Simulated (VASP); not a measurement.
# HoBi: structure and properties in VASP, part 2 of 11

Aim: relax HoBi with LDA + U, compute its properties on that cell and hold them against experiment. A warning ahead: between some runs the electronic state changes, as is said there, so values from before and after such a change belong to different solutions. The start is a cell from a database of measured crystal structures.

VASP 6.6.1, plane waves and PAW; the level of theory is named at each step.

Still holding for the runs below: DFT+U on an f shell has many metastable occupations, and no search among them was made; in a cell of high symmetry a shell can also be held partly filled, which no real ion shows.

So far, moment of the cell, from the last line of the log (μB): step 2 (magnetic start: ferromagnetic) 3.69.

## (3) Magnetic start: antiferromagnetic, q = (0, 0, 1/2)

This step: LDA, DFT+U (Ho f 5 eV), spin-polarised from an antiferromagnetic start; plane waves and PAW (Ho, Bi_d) (VASP 6.6.1).

System of this step: HoBi. Symmetry: Fm-3m, No. 225, cubic system. Conventional cell: a = 6.228 Å, b = 6.228 Å, c = 6.228 Å, α = 90.00°, β = 90.00°, γ = 90.00°. Ho has 6 Bi at 3.11 Å nearest. Bi has 6 Ho at 3.11 Å nearest. Farther neighbours are not listed.

Next, a pattern with opposite moments, which needs a doubled cell; q is given in the reciprocal vectors of the primitive cell.

Input file INCAR:

```
SYSTEM = HoBi
PREC = Accurate
ENCUT = 450
EDIFF = 1E-06
NELM = 150
ISMEAR = 1
SIGMA = 0.2
LREAL = .FALSE.
ALGO = Normal
GGA = CA
NBANDS = 46
ISPIN = 2
MAGMOM = 4 -4 0 0
LDAU = .TRUE.
LDAUTYPE = 2
LDAUL = 3 -1
LDAUU = 5 0
LDAUJ = 0 0
LDAUPRINT = 1
LASPH = .TRUE.
LMAXMIX = 6
AMIX = 0.2
BMIX = 1E-04
AMIX_MAG = 0.8
BMIX_MAG = 1E-04
LORBIT = 11
LWAVE = .FALSE.
LCHARG = .FALSE.
KPAR = 4
ISIF = 2
```

Input file POSCAR:

```
HoBi
1.0
    0.0000000000      3.1140000000      3.1140000000
    3.1140000000      0.0000000000      3.1140000000
    6.2280000000      6.2280000000      0.0000000000
Ho Bi
2 2
Direct
    0.0000000000      0.0000000000      0.0000000000
    0.0000000000      0.0000000000      0.5000000000
    0.5000000000      0.5000000000      0.2500000000
    0.5000000000      0.5000000000      0.7500000000
```

Input file KPOINTS:

```
Automatic mesh
0
Gamma
6 6 6
0 0 0
```

The projector-augmented-wave data sets are Ho and Bi_d (PBE family, release 64).

The run is started by

```sh
> mpirun -np 4 vasp_std
```

Output:

```text
[banner, memory and clock lines left out]
running    4 mpi-ranks, on    1 nodes
[...]
[... a notice as in an earlier step ...]

 LDA part: xc-table for (Slater(with rela. corr.)+CA(PZ))
 , standard interpolation
 POSCAR, INCAR and KPOINTS ok, starting setup
[...]
entering main loop
       N       E                     dE             d eps       ncg     rms          rms(c)
DAV:   1     0.673009666397E+03    0.67301E+03   -0.27077E+04  9034   0.707E+03
DAV:   2     0.149191111539E+03   -0.52382E+03   -0.49625E+03  7980   0.930E+02
DAV:   3     0.581200412199E+01   -0.14338E+03   -0.13983E+03  7728   0.265E+02
DAV:   4    -0.982783592961E+01   -0.15640E+02   -0.15331E+02  9194   0.942E+01
[...]
DAV:   8    -0.200724710999E+02   -0.15103E+01   -0.12579E+01  9592   0.755E+01    0.194E+01
DAV:   9    -0.218828642245E+02   -0.18104E+01   -0.31516E+00 10688   0.438E+01    0.200E+01
DAV:  10    -0.221474725138E+02   -0.26461E+00   -0.10565E+00 11296   0.922E+00    0.240E+01
[... 129 further cycles ...]
DAV: 141    -0.230386043808E+02   -0.11506E-01   -0.61671E-02 10800   0.511E+00    0.560E+00
DAV: 142    -0.230394218495E+02   -0.81747E-03   -0.82495E-03 11312   0.552E-01    0.638E+00
DAV: 143    -0.230478719342E+02   -0.84501E-02   -0.17112E-03 11046   0.180E+00    0.652E+00
DAV: 144    -0.230422545737E+02    0.56174E-02   -0.68452E-04  9400   0.239E+00    0.637E+00
[...]
DAV: 148    -0.231904679120E+02    0.15263E-02   -0.69577E-03 10896   0.608E-01    0.603E+00
DAV: 149    -0.231889238794E+02    0.15440E-02   -0.59502E-04 11606   0.306E-01    0.593E+00
DAV: 150    -0.231912408010E+02   -0.23169E-02   -0.78345E-04 10504   0.353E-01
|                                                                             |
|           W    W    AA    RRRRR   N    N  II  N    N   GGGG   !!!           |
|           W    W   A  A   R    R  NN   N  II  NN   N  G    G  !!!           |
|           W    W  A    A  R    R  N N  N  II  N N  N  G       !!!           |
|           W WW W  AAAAAA  RRRRR   N  N N  II  N  N N  G  GGG   !            |
|           WW  WW  A    A  R   R   N   NN  II  N   NN  G    G                |
|           W    W  A    A  R    R  N    N  II  N    N   GGGG   !!!           |
|                                                                             |
|     The electronic self-consistency was not achieved in the given           |
|     number of steps (NELM). The forces and other quantities evaluated       |
|     might not be reliable so examine the results carefully. If you find     |
|     spurious results, we suggest increasing NELM, if you were close to      |
|     convergence or switching to a different ALGO or adjusting the           |
|     density mixing parameters otherwise.                                    |
|                                                                             |

   1 F= -.23191241E+02 E0= -.23182270E+02  d E =-.269138E-01  mag=     0.0000
```

Elapsed: 7.5 min, on 4 MPI ranks of Intel Xeon 6975P-C (Granite Rapids), shared host; peak memory 1.5 GiB.

From OUTCAR (step 3):

```text
atom =   1  type =  1  l = 3

 onsite density matrix

spin component  1

  0.9943 -0.0036  0.0003 -0.0005  0.0006  0.0040 -0.0058
 -0.0036  0.9835 -0.0028 -0.0046 -0.0028  0.0000  0.0036
  0.0003 -0.0028  0.9942  0.0053 -0.0037  0.0022 -0.0006
 -0.0005 -0.0046  0.0053  0.9946  0.0053 -0.0000  0.0005
  0.0006 -0.0028 -0.0037  0.0053  0.9942 -0.0022 -0.0003
  0.0040  0.0000  0.0022 -0.0000 -0.0022  0.9939  0.0040
 -0.0058  0.0036 -0.0006  0.0005 -0.0003  0.0040  0.9943

spin component  2

  0.6117  0.0853  0.4409  0.1039  0.0370 -0.1238  0.1180
  0.0853  0.2139  0.0661  0.1079  0.0661  0.0000 -0.0853
  0.4409  0.0661  0.3840 -0.0998  0.1572 -0.0729 -0.0370
  0.1039  0.1079 -0.0998  0.9532 -0.0998  0.0000 -0.1039
  0.0370  0.0661  0.1572 -0.0998  0.3840  0.0729 -0.4409
 -0.1238  0.0000 -0.0729  0.0000  0.0729  0.0425 -0.1238
  0.1180 -0.0853 -0.0370 -0.1039 -0.4409 -0.1238  0.6117

 occupancies and eigenvectors

  o = -0.0044  v =  0.0000  0.0000  0.0000  0.0000  0.0000  0.0000  0.0000  0.2482  0.0000 -0.5484 -0.0639  0.2558 -0.7514 -0.0592      0.0000  0.0000  0.0000  0.0000  0.0000  0.0000  0.0000  0.0000  0.0000  0.0000  0.0000  0.0000  0.0000  0.0000
  o = -0.0044  v =  0.0000  0.0000  0.0000  0.0000  0.0000  0.0000  0.0000 -0.4463 -0.0000  0.3242  0.1981  0.5835 -0.2423  0.5073      0.0000  0.0000  0.0000  0.0000  0.0000  0.0000  0.0000  0.0000  0.0000  0.0000  0.0000  0.0000  0.0000  0.0000
  o =  0.0061  v =  0.0000  0.0000  0.0000  0.0000  0.0000  0.0000  0.0000 -0.3536 -0.0000  0.4564  0.0000 -0.4564 -0.5774 -0.3536      0.0000  0.0000  0.0000  0.0000  0.0000  0.0000  0.0000  0.0000  0.0000  0.0000  0.0000  0.0000  0.0000  0.0000
  o =  0.1715  v =  0.0000  0.0000  0.0000  0.0000  0.0000  0.0000  0.0000 -0.1010  0.9752 -0.0783 -0.1278 -0.0783 -0.0000  0.1010      0.0000  0.0000  0.0000  0.0000  0.0000  0.0000  0.0000  0.0000  0.0000  0.0000  0.0000  0.0000  0.0000  0.0000
  o =  0.9803  v = -0.1683 -0.9295 -0.1304 -0.2129 -0.1304  0.0000  0.1683  0.0000  0.0000  0.0000  0.0000  0.0000  0.0000  0.0000      0.0000  0.0000  0.0000  0.0000  0.0000  0.0000  0.0000  0.0000  0.0000  0.0000  0.0000  0.0000  0.0000  0.0000
  o =  0.9847  v = -0.5706  0.0000  0.0710 -0.1819  0.2672  0.5241 -0.5387  0.0000  0.0000  0.0000  0.0000  0.0000  0.0000  0.0000      0.0000  0.0000  0.0000  0.0000  0.0000  0.0000  0.0000  0.0000  0.0000  0.0000  0.0000  0.0000  0.0000  0.0000
  o =  0.9847  v = -0.1249  0.0000 -0.5661  0.5757 -0.5041  0.1656 -0.2257  0.0000  0.0000  0.0000  0.0000  0.0000  0.0000  0.0000      0.0000  0.0000  0.0000  0.0000  0.0000  0.0000  0.0000  0.0000  0.0000  0.0000  0.0000  0.0000  0.0000  0.0000
[...]
o =  1.0003  v =  0.0000  0.0000  0.0000  0.0000  0.0000  0.0000  0.0000  0.5481  0.0000 -0.2124 -0.5487 -0.2768  0.0367 -0.5248      0.0000  0.0000  0.0000  0.0000  0.0000  0.0000  0.0000  0.0000  0.0000  0.0000  0.0000  0.0000  0.0000  0.0000
  o =  1.0033  v =  0.0000  0.0000  0.0000  0.0000  0.0000  0.0000  0.0000 -0.4243  0.3687 -0.3286 -0.5367 -0.3286 -0.0000  0.4243      0.0000  0.0000  0.0000  0.0000  0.0000  0.0000  0.0000  0.0000  0.0000  0.0000  0.0000  0.0000  0.0000  0.0000
  o =  1.0377  v = -0.4451 -0.2213 -0.3448 -0.5630 -0.3448 -0.0000  0.4451  0.0000  0.0000  0.0000  0.0000  0.0000  0.0000  0.0000      0.0000  0.0000  0.0000  0.0000  0.0000  0.0000  0.0000  0.0000  0.0000  0.0000  0.0000  0.0000  0.0000  0.0000

 spin component 1
 k-point     1 :       0.0000    0.0000    0.0000
  band No.  band energies     occupation
    ...
     29       0.9313      1.00000
     30       0.9817      1.00000
     31       0.9817      1.00000
     32       3.2401      1.00000
     33       3.2402      1.00000
     34       4.7748      0.28491
     35       5.8713     -0.00000
     36       5.8713     -0.00000
     37       5.9827     -0.00000
     38       6.2111     -0.00000
    ...

 k-point     2 :       0.1667    0.0000    0.0000
  band No.  band energies     occupation
    ...
     32       3.0105      1.00000
     33       3.4595      1.00000
     34       3.6018      1.00000
     35       4.6461      0.79684
     36       4.6888      0.63799
     37       4.8467      0.06968
     38       6.0675     -0.00000
     39       6.1181     -0.00000
     40       6.2372     -0.00000
     41       6.6051     -0.00000
    ...

  Total       -0.4004988     -0.4004988     -0.4004988     -0.0437868      0.0437868      0.0437868
  in kB       -5.3124633     -5.3124633     -5.3124633     -0.5808146      0.5808146      0.5808146
  external PRESSURE =      -5.3124633 kB  Pullay stress =       0.0000000 kB

 POSITION                                       TOTAL-FORCE (eV/Angst)
 -----------------------------------------------------------------------------------
      0.00000      0.00000      0.00000        -0.000000     -0.000000      0.000000
      3.11400      3.11400      0.00000         0.000000      0.000000      0.000000
      3.11400      3.11400      3.11400        -0.000000     -0.000000     -0.000000
      6.22800      6.22800      3.11400        -0.000000     -0.000000     -0.000000
 -----------------------------------------------------------------------------------
    total drift:                                0.000000      0.000000      0.000000

  FREE ENERGIE OF THE ION-ELECTRON SYSTEM (eV)
  ---------------------------------------------------
  free  energy   TOTEN  =       -23.1912408010 eV

  energy  without entropy=      -23.1643269653  energy(sigma->0) =      -23.18226952

 magnetization (x)
# of ion       s       p       d       f       tot
--------------------------------------------------
    1        0.004  -0.025   0.033   3.806   3.817
    2       -0.004   0.025  -0.033  -3.806  -3.817
    3        0.000   0.000   0.000   0.000   0.000
    4        0.000   0.000   0.000   0.000   0.000
--------------------------------------------------
tot          0.000   0.000   0.000   0.000   0.000

[... 19 further parts left out ...]
[key lines of the parts left out:]
E-fermi :   4.7219
```

EDIFF was not reached within NELM cycles, so the run counts as unconverged.

At the end rms(c) stands at 6e-01, against 6e-01 half way through the cycles shown.

## Mending the failed run

The single point in step 3 didn't reach self-consistency in the 150 steps that NELM allowed. Late in its longest cycle it stood at:

```text
DAV: 148    -0.231904679120E+02    0.15263E-02   -0.69577E-03 10896   0.608E-01    0.603E+00
DAV: 149    -0.231889238794E+02    0.15440E-02   -0.59502E-04 11606   0.306E-01    0.593E+00
DAV: 150    -0.231912408010E+02   -0.23169E-02   -0.78345E-04 10504   0.353E-01
```

VASP says so:

```text
 -----------------------------------------------------------------------------
|                                                                             |
|           W    W    AA    RRRRR   N    N  II  N    N   GGGG   !!!           |
|           W    W   A  A   R    R  NN   N  II  NN   N  G    G  !!!           |
|           W    W  A    A  R    R  N N  N  II  N N  N  G       !!!           |
|           W WW W  AAAAAA  RRRRR   N  N N  II  N  N N  G  GGG   !            |
|           WW  WW  A    A  R   R   N   NN  II  N   NN  G    G                |
|           W    W  A    A  R    R  N    N  II  N    N   GGGG   !!!           |
|                                                                             |
|     The electronic self-consistency was not achieved in the given           |
|     number of steps (NELM). The forces and other quantities evaluated       |
|     might not be reliable so examine the results carefully. If you find     |
|     spurious results, we suggest increasing NELM, if you were close to      |
|     convergence or switching to a different ALGO or adjusting the           |
|     density mixing parameters otherwise.                                    |
|                                                                             |
 -----------------------------------------------------------------------------
```

The new tries, beside the failed run:

| run | outcome | wall time |
| --- | --- | --- |
| first run | not converged after 150 cycles | 7.5 min |
| the same settings | not converged after 150 cycles | 9.4 min |
| more electronic steps | converged after 284 cycles | 16 min |

The first run was on 4 MPI ranks of Intel Xeon 6975P-C (Granite Rapids), shared host. The new runs used another build of VASP 6.6.1, on 8 MPI ranks of AMD EPYC (Zen 3) in a virtual machine, shared host. The input that worked differs from the first in these lines:

```diff
-NELM = 150
+NELM = 400
-KPAR = 4
+KPAR = 8
```

KPAR shares the k points among the ranks. Started by `mpirun -np 8 vasp_std`, it ends with:

```text
DAV: 282    -0.230979675281E+02   -0.21472E-04   -0.13896E-04  9660   0.474E-02    0.507E-01
DAV: 283    -0.230979696824E+02   -0.21544E-05   -0.63447E-06  6960   0.118E-01    0.504E-01
DAV: 284    -0.230979700936E+02   -0.41111E-06   -0.63896E-07  4242   0.532E-02
   1 F= -.23097970E+02 E0= -.23083743E+02  d E =-.426828E-01  mag=    -0.0000
```

Among its results: energy -23.0837 eV; no gap; pressure -0.37 GPa. It met EDIFF with the density's residual, rms(c), still at 0.05, so the density is only roughly settled. The atoms that started with a large moment end with +3.69 and -3.69 μB. A cycle that is hard to converge can have several self-consistent states close together, and this doesn't show that it found the lowest.

(Continued in part 3 of 11.)

[Lines on the potential files, build, host, timing and source positions are cut from VASP's logs without a mark.]

[Logs are printed without paths, hosts, clocks, repeated set-up lines and the standing remarks that a program may print on its own settings, such as how far it seeks lower states.]

[Hosts, paths, dates, database ids (printed as entryN), source tags and the programs' standing remarks are cut or masked in the printed files.]

[In band tables of VASP the shares of atoms and orbitals are scaled to a sum of 1 inside the atoms' spheres.]
